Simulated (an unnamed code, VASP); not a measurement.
**Cross-check of SiC (SiC (F-43m)) between VASP and the unnamed code**

One calculation is typed for both programs; each brings its own data sets. How far apart do they land? The cell is taken from a series of runs on this material, whose earlier steps may have relaxed, scaled, displaced or heated it; both programs get it as it stands.

Program: the unnamed code. Level of theory: plane waves, with VASP 6.6.1 beside it; single point at HSE06 form with 20 % exact exchange with an exact-exchange share of 0.2. Results are calculated unless marked as measured.

### 1. The structure

It takes space group F-43m (No. 216, cubic). Conventional cell: a = 4.357 Å, b = 4.357 Å, c = 4.357 Å, α = 90.00°, β = 90.00°, γ = 90.00°. Si has 4 C at 1.89 Å nearest. Nearest to C lie 4 Si at 1.89 Å. Farther neighbours are not listed.

### 2. VASP: single point, HSE06 form with 20 % exact exchange with an exact-exchange share of 0.2

With cell and atoms fixed, the geometry can't cause a difference; cores, projectors, grids and the points listed under the comparison can.

Lines of VASP's logs that name or quote its potential files are left out.

The run reads the wave functions of an earlier VASP run, which isn't shown here.

Input file INCAR:

```
SYSTEM = SiC
PREC = Accurate
ENCUT = 520
EDIFF = 1E-06
NELM = 100
ISMEAR = 0
SIGMA = 0.01
LREAL = .FALSE.
ALGO = Normal
LHFCALC = .TRUE.
AEXX = 0.2
GGA = PE
HFSCREEN = 0.208
LASPH = .TRUE.
NBANDS = 48
PRECFOCK = Fast
LORBIT = 11
LWAVE = .FALSE.
LCHARG = .FALSE.
ISIF = 2
ISYM = 0
```

Input file POSCAR:

```
SiC
1.0
    0.0000000000      4.3569110000      4.3569110000
    4.3569110000      0.0000000000      4.3569110000
    4.3569110000      4.3569110000      0.0000000000
Si C
8 8
Direct
    0.9999800000      0.9999800000      0.9999800000
    0.9999800000      0.9999800000      0.4999800000
    0.9999800000      0.4999800000      0.9999800000
    0.9999800000      0.4999800000      0.4999800000
    0.4999800000      0.9999800000      0.9999800000
    0.4999800000      0.9999800000      0.4999800000
    0.4999800000      0.4999800000      0.9999800000
    0.4999800000      0.4999800000      0.4999800000
    0.1250200000      0.1250200000      0.1250200000
    0.1250200000      0.1250200000      0.6250200000
    0.1250200000      0.6250200000      0.1250200000
    0.1250200000      0.6250200000      0.6250200000
    0.6250200000      0.1250200000      0.1250200000
    0.6250200000      0.1250200000      0.6250200000
    0.6250200000      0.6250200000      0.1250200000
    0.6250200000      0.6250200000      0.6250200000
```

Input file KPOINTS:

```
Automatic mesh
0
Gamma
2 2 2
0.25 0.25 0.25
```

The projector-augmented-wave data sets are Si and C (PBE family, release 64).

On the command line:

```bash
export OMP_NUM_THREADS=4
mpirun -np 1 vasp_std
```

Numbers of over 12 decimals in the logs are rounded to 6 here.

What it wrote:

```text
[banner, memory and clock lines left out]
running    1 mpi-ranks, on    1 nodes
 distrk:  each k-point on    1 cores,    1 groups
 distr:  one band on    1 cores,    1 groups
 Offloading initialized ...    1 GPUs detected
 POSCAR found type information on POSCAR SiC
 POSCAR found :  2 types and      16 ions
 LDA part: xc-table for (Slater+PW92), standard interpolation
|                                                                             |
|           W    W    AA    RRRRR   N    N  II  N    N   GGGG   !!!           |
|           W    W   A  A   R    R  NN   N  II  NN   N  G    G  !!!           |
|           W    W  A    A  R    R  N N  N  II  N N  N  G       !!!           |
|           W WW W  AAAAAA  RRRRR   N  N N  II  N  N N  G  GGG   !            |
|           WW  WW  A    A  R   R   N   NN  II  N   NN  G    G                |
|           W    W  A    A  R    R  N    N  II  N    N   GGGG   !!!           |
|                                                                             |
|     Your generating k-point grid is not commensurate with the symmetry      |
|     of the lattice. This can cause slow convergence with respect to         |
|     k-points for HF-type calculations.                                      |
|     Suggested SOLUTIONS:                                                    |
|      ) If not already the case, use automatic k-point generation,           |
|      ) and/or shift your grid to Gamma (G) (e.g. required for               |
|        hexagonal, fcc, and fcc-orthorhombic lattices).                      |
|      ) and/or set KBLOWUP = .FALSE.                                         |
|                                                                             |

 found WAVECAR, reading the header
 POSCAR, INCAR and KPOINTS ok, starting setup
 FFT: planning ... GRIDC
 FFT: planning ... GRID_SOFT
 FFT: planning ... GRID
 reading WAVECAR
 the WAVECAR file was read successfully
 initial charge from wavefunction
 entering main loop
       N       E                     dE             d eps       ncg     rms          rms(c)
DAV:   1    -0.135094614975E+03   -0.13509E+03   -0.15196E+00  3272   0.534E+00    0.589E+00
DAV:   2    -0.135103114658E+03   -0.84997E-02   -0.44296E-02  3856   0.855E-01    0.422E+00
DAV:   3    -0.135100494532E+03    0.26201E-02   -0.11973E-03  3840   0.150E-01    0.247E+00
DAV:   4    -0.135099599968E+03    0.89456E-03   -0.40519E-04  3632   0.745E-02    0.142E+00
DAV:   5    -0.135099325293E+03    0.27467E-03   -0.11199E-04  3720   0.404E-02    0.808E-01
DAV:   6    -0.135099235603E+03    0.89690E-04   -0.29143E-05  3680   0.231E-02    0.462E-01
DAV:   7    -0.135099205472E+03    0.30131E-04   -0.99804E-06  3712   0.145E-02    0.263E-01
DAV:   8    -0.135099196857E+03    0.86155E-05   -0.27482E-06  2504   0.820E-03    0.152E-01
DAV:   9    -0.135099194195E+03    0.26611E-05   -0.14187E-06  2192   0.614E-03    0.855E-02
DAV:  10    -0.135099193785E+03    0.41091E-06   -0.30014E-07  2160   0.298E-03
   1 F= -.13509919E+03 E0= -.13509919E+03  d E =-.301264E-40
```

Hardware: 1 × NVIDIA H100 80GB HBM3 (shared with other runs) with 1 MPI rank × 4 threads of AMD EPYC 7R13 (Zen 3), shared host.

OUTCAR, selected parts (step 2):

```text
ion  position               nearest neighbor table
   1  1.000  1.000  1.000-  10 1.89  11 1.89  13 1.89   9 1.89   3 3.08   5 3.08   2 3.08   2 3.08
                             4 3.08   6 3.08   3 3.08   4 3.08   7 3.08   5 3.08   6 3.08   7 3.08
   2  1.000  1.000  0.500-   9 1.89  12 1.89  14 1.89  10 1.89   4 3.08   6 3.08   1 3.08   1 3.08
                             3 3.08   5 3.08   3 3.08   4 3.08   8 3.08   5 3.08   6 3.08   8 3.08
   3  1.000  0.500  1.000-   9 1.89  12 1.89  15 1.89  11 1.89   4 3.08   7 3.08   1 3.08   2 3.08
                             4 3.08   8 3.08   1 3.08   2 3.08   5 3.08   5 3.08   7 3.08   8 3.08
   4  1.000  0.500  0.500-  10 1.89  11 1.89  16 1.89  12 1.89   3 3.08   8 3.08   2 3.08   1 3.08
                             3 3.08   7 3.08   1 3.08   2 3.08   6 3.08   6 3.08   7 3.08   8 3.08
   5  0.500  1.000  1.000-   9 1.89  14 1.89  15 1.89  13 1.89   6 3.08   7 3.08   1 3.08   2 3.08
                             6 3.08   8 3.08   3 3.08   7 3.08   8 3.08   1 3.08   2 3.08   3 3.08
   6  0.500  1.000  0.500-  10 1.89  13 1.89  16 1.89  14 1.89   5 3.08   8 3.08   2 3.08   1 3.08
                             5 3.08   7 3.08   4 3.08   7 3.08   8 3.08   1 3.08   2 3.08   4 3.08
   7  0.500  0.500  1.000-  11 1.89  13 1.89  16 1.89  15 1.89   5 3.08   8 3.08   3 3.08   4 3.08
                             6 3.08   8 3.08   1 3.08   5 3.08   6 3.08   1 3.08   3 3.08   4 3.08
   8  0.500  0.500  0.500-  12 1.89  14 1.89  15 1.89  16 1.89   6 3.08   7 3.08   4 3.08   3 3.08
                             5 3.08   7 3.08   2 3.08   5 3.08   6 3.08   2 3.08   3 3.08   4 3.08
   9  0.125  0.125  0.125-   2 1.89   3 1.89   5 1.89   1 1.89
  10  0.125  0.125  0.625-   1 1.89   4 1.89   6 1.89   2 1.89
  11  0.125  0.625  0.125-   1 1.89   4 1.89   7 1.89   3 1.89
  12  0.125  0.625  0.625-   2 1.89   3 1.89   8 1.89   4 1.89
  13  0.625  0.125  0.125-   1 1.89   6 1.89   7 1.89   5 1.89
  14  0.625  0.125  0.625-   2 1.89   5 1.89   8 1.89   6 1.89
  15  0.625  0.625  0.125-   3 1.89   5 1.89   8 1.89   7 1.89
  16  0.625  0.625  0.625-   4 1.89   6 1.89   7 1.89   8 1.89

 Found     32 irreducible k-points:

   k-points           NKPTS =     32   k-points in BZ     NKDIM =     64   number of bands    NBANDS=     48

   dimension x,y,z NGX =    48 NGY =   48 NGZ =   48
   dimension x,y,z NGXF=    96 NGYF=   96 NGZF=   96

   ENCUT  =  520.0 eV  38.22 Ry    6.18 a.u.  11.46 11.46 11.46*2*pi/ulx,y,z

   NELECT =      64.0000    total number of electrons

 k-points in reciprocal lattice and weights: Automatic mesh
   0.12500000  0.12500000  0.12500000       0.031
   0.12500000  0.00000000  0.00000000       0.031
   0.00000000  0.00000000 -0.12500000       0.031
   0.00000000  0.12500000  0.00000000       0.031
  -0.37500000  0.12500000  0.12500000       0.031
   0.12500000 -0.37500000  0.12500000       0.031
   0.12500000  0.12500000 -0.37500000       0.031
   0.12500000  0.00000000  0.50000000       0.031
  -0.37500000  0.50000000  0.50000000       0.031
[...]
0.00000000  0.00000000  0.37500000       0.031
   0.00000000 -0.37500000  0.00000000       0.031

  exchange ACFDT corr.  =         0.00000000  see jH, gK, PRB 81, 115126

 average (electrostatic) potential at core
       1 -77.4362       2 -77.4362       3 -77.4362       4 -77.4362       5 -77.4362
       6 -77.4362       7 -77.4362       8 -77.4362       9 -41.6484      10 -41.6484
      11 -41.6484      12 -41.6484      13 -41.6484      14 -41.6484      15 -41.6484
      16 -41.6484

 E-fermi :   7.6797

 k-point     1 :       0.1250    0.1250    0.1250
  band No.  band energies     occupation
    ...
     28       6.5354      2.00000
     29       6.5354      2.00000
     30       7.1952      2.00000
     31       7.5823      2.00000
     32       7.5823      2.00000
     33       9.9851      0.00000
     34       9.9851      0.00000
     35       9.9851      0.00000
     36      13.0856      0.00000
     37      13.0856      0.00000
    ...

 k-point     2 :       0.1250    0.0000    0.0000
  band No.  band energies     occupation
    ...
     28       6.5346      2.00000
     29       6.5393      2.00000
     30       7.1907      2.00000
     31       7.5822      2.00000
     32       7.5871      2.00000
     33       9.9852      0.00000
     34       9.9853      0.00000
     35       9.9853      0.00000
     36      13.0853      0.00000
     37      13.0853      0.00000
    ...

 k-point     3 :       0.0000    0.0000   -0.1250
  band No.  band energies     occupation
    ...
     28       6.5346      2.00000
     29       6.5393      2.00000
     30       7.1907      2.00000
     31       7.5822      2.00000
     32       7.5871      2.00000
     33       9.9852      0.00000
     34       9.9853      0.00000
     35       9.9853      0.00000
     36      13.0853      0.00000
     37      13.0853      0.00000
    ...

  Total       -0.4560718     -0.4560717     -0.4560704     -0.0232102     -0.0232094     -0.0232101
  in kB       -4.4175124     -4.4175106     -4.4174988     -0.2248140     -0.2248067     -0.2248135
  external PRESSURE =      -4.4175073 kB  Pullay stress =       0.0000000 kB

  energy-cutoff  :      520.00
  volume of cell :      165.41
      direct lattice vectors                 reciprocal lattice vectors
     0.000000000  4.356911000  4.356911000    -0.114760205  0.114760205  0.114760205
     4.356911000  0.000000000  4.356911000     0.114760205 -0.114760205  0.114760205
     4.356911000  4.356911000  0.000000000     0.114760205  0.114760205 -0.114760205

 POSITION                                       TOTAL-FORCE (eV/Angst)
 -----------------------------------------------------------------------------------
      8.71365      8.71365      8.71365         0.006947      0.006947      0.006947
      6.53519      6.53519      8.71365         0.006947      0.006947      0.006947
      6.53519      8.71365      6.53519         0.006948      0.006947      0.006948
      4.35674      6.53519      6.53519         0.006948      0.006947      0.006948
      8.71365      6.53519      6.53519         0.006947      0.006947      0.006947
      6.53519      4.35674      6.53519         0.006947      0.006948      0.006948
      6.53519      6.53519      4.35674         0.006948      0.006947      0.006948
      4.35674      4.35674      4.35674         0.006948      0.006947      0.006948
      1.08940      1.08940      1.08940        -0.006948     -0.006947     -0.006948
      3.26786      3.26786      1.08940        -0.006948     -0.006947     -0.006948
      3.26786      1.08940      3.26786        -0.006948     -0.006947     -0.006948
      5.44631      3.26786      3.26786        -0.006948     -0.006947     -0.006948
      1.08940      3.26786      3.26786        -0.006947     -0.006947     -0.006947
      3.26786      5.44631      3.26786        -0.006947     -0.006947     -0.006947
      3.26786      3.26786      5.44631        -0.006947     -0.006947     -0.006947
      5.44631      5.44631      5.44631        -0.006948     -0.006947     -0.006948
 -----------------------------------------------------------------------------------
    total drift:                                0.000019      0.000023      0.000019

  FREE ENERGIE OF THE ION-ELECTRON SYSTEM (eV)
  ---------------------------------------------------
  free  energy   TOTEN  =      -135.0991937845 eV

  energy  without entropy=     -135.0991937845  energy(sigma->0) =     -135.09919378

 total charge
# of ion       s       p       d       tot
------------------------------------------
    1        0.712   0.986   0.000   1.698
    2        0.712   0.986   0.000   1.698
    3        0.712   0.986   0.000   1.698
    4        0.712   0.986   0.000   1.698
    5        0.712   0.986   0.000   1.698
    6        0.712   0.986   0.000   1.698
    7        0.712   0.986   0.000   1.698
    8        0.712   0.986   0.000   1.698
    9        0.835   1.718   0.000   2.553
   10        0.835   1.718   0.000   2.553
   11        0.835   1.718   0.000   2.553
   12        0.835   1.718   0.000   2.553
   13        0.835   1.718   0.000   2.553
   14        0.835   1.718   0.000   2.553
   15        0.835   1.718   0.000   2.553
   16        0.835   1.718   0.000   2.553
--------------------------------------------------
tot         12.378  21.635   0.000  34.013

[... 3 further parts left out ...]
```

The run ends at a pressure of -0.44 GPa, with forces up to 0.012 eV/Å.

### Rerun: the electronic cycle stopped too early and VASP summed other k points than those typed

The electronic cycle of VASP's single point in step 2 ended like this:

```text
DAV:   8    -0.135099196857E+03    0.86155E-05   -0.27482E-06  2504   0.820E-03    0.152E-01
DAV:   9    -0.135099194195E+03    0.26611E-05   -0.14187E-06  2192   0.614E-03    0.855E-02
DAV:  10    -0.135099193785E+03    0.41091E-06   -0.30014E-07  2160   0.298E-03
```

It met EDIFF = 1e-06 eV while the density's residual, rms(c) in the last column, was still 0.0086. EDIFF only tests the change in energy from one step to the next, and that can pause while the density is still moving.

The log of the same run has this warning:

```text
 -----------------------------------------------------------------------------
|                                                                             |
|           W    W    AA    RRRRR   N    N  II  N    N   GGGG   !!!           |
|           W    W   A  A   R    R  NN   N  II  NN   N  G    G  !!!           |
|           W    W  A    A  R    R  N N  N  II  N N  N  G       !!!           |
|           W WW W  AAAAAA  RRRRR   N  N N  II  N  N N  G  GGG   !            |
|           WW  WW  A    A  R   R   N   NN  II  N   NN  G    G                |
|           W    W  A    A  R    R  N    N  II  N    N   GGGG   !!!           |
|                                                                             |
|     Your generating k-point grid is not commensurate with the symmetry      |
|     of the lattice. This can cause slow convergence with respect to         |
|     k-points for HF-type calculations.                                      |
|     Suggested SOLUTIONS:                                                    |
|      ) If not already the case, use automatic k-point generation,           |
|      ) and/or shift your grid to Gamma (G) (e.g. required for               |
|        hexagonal, fcc, and fcc-orthorhombic lattices).                      |
|      ) and/or set KBLOWUP = .FALSE.                                         |
|                                                                             |
 -----------------------------------------------------------------------------
```

KPOINTS asks for a 2×2×2 mesh shifted by a quarter step, which is 8 points. The lattice's rotations don't map that mesh onto itself, and even with ISYM = 0 VASP adds its images, so it ran on 32 points. The two programs therefore didn't have the same mesh.

The rerun has a tighter EDIFF and sets ISYM = -1, which keeps the points as typed. It starts from fresh semilocal orbitals, as the first run did. Changes to INCAR:

```diff
-EDIFF = 1E-06
+EDIFF = 1E-09
-NELM = 100
+NELM = 300
-ISYM = 0
+ISYM = -1
```

VASP rounds the bands to 64 for these ranks. Started by `mpirun -np 32 vasp_std`, it ends with:

```text
DAV:  22    -0.135122352322E+03   -0.17475E-08   -0.31078E-11   608   0.978E-06    0.574E-05
DAV:  23    -0.135122352323E+03   -0.12359E-08    0.35298E-13   608   0.732E-06    0.336E-05
DAV:  24    -0.135122352324E+03   -0.80433E-09    0.40996E-12   608   0.630E-06
   1 F= -.13512235E+03 E0= -.13512235E+03  d E =-.551598E-18
```

The runs side by side:

| run | EDIFF (eV) | last rms(c) | k points | energy (eV) | pressure (GPa) | largest force (eV/Å) |
| --- | --- | --- | --- | --- | --- | --- |
| first run | 1e-06 | 8.6e-03 | 32 | -135.0992 | -0.44 | 0.012 |
| test | 1e-08 | 5.3e-05 | 8 | -135.1224 | -0.47 | 0.021 |
| rerun | 1e-09 | 3.4e-06 | 8 | -135.1224 | -0.47 | 0.021 |

The last step of the series changes these results by at most 0.0001 eV, 0.01 GPa and 0.001 eV/Å, which is about how well the rerun is converged in these settings. The warning on the mesh is gone from the rerun's log. The first run was on 1 × NVIDIA H100 80GB HBM3 (shared with other runs) with 1 MPI rank × 4 threads of AMD EPYC 7R13 (Zen 3), shared host. The new runs used another build of VASP 6.6.1, on 32 MPI ranks of AMD EPYC (Zen 3) in a virtual machine, shared host.

The energy goes from -135.0992 to -135.1224 eV and the largest force goes from 0.012 to 0.021 eV/Å. Single force components change by up to 0.019 eV/Å. The rerun's values are the ones to compare with the unnamed code's, although the first run had more k points.

[end of part 1 of 2]

[Lines on the potential files, build, host, timing and source positions are cut from VASP's logs without a mark.]

[Logs are printed without paths, hosts, clocks, repeated set-up lines and the standing remarks that a program may print on its own settings, such as how far it seeks lower states.]

[Hosts, paths, dates, database ids (printed as entryN), source tags and the programs' standing remarks are cut or masked in the printed files.]
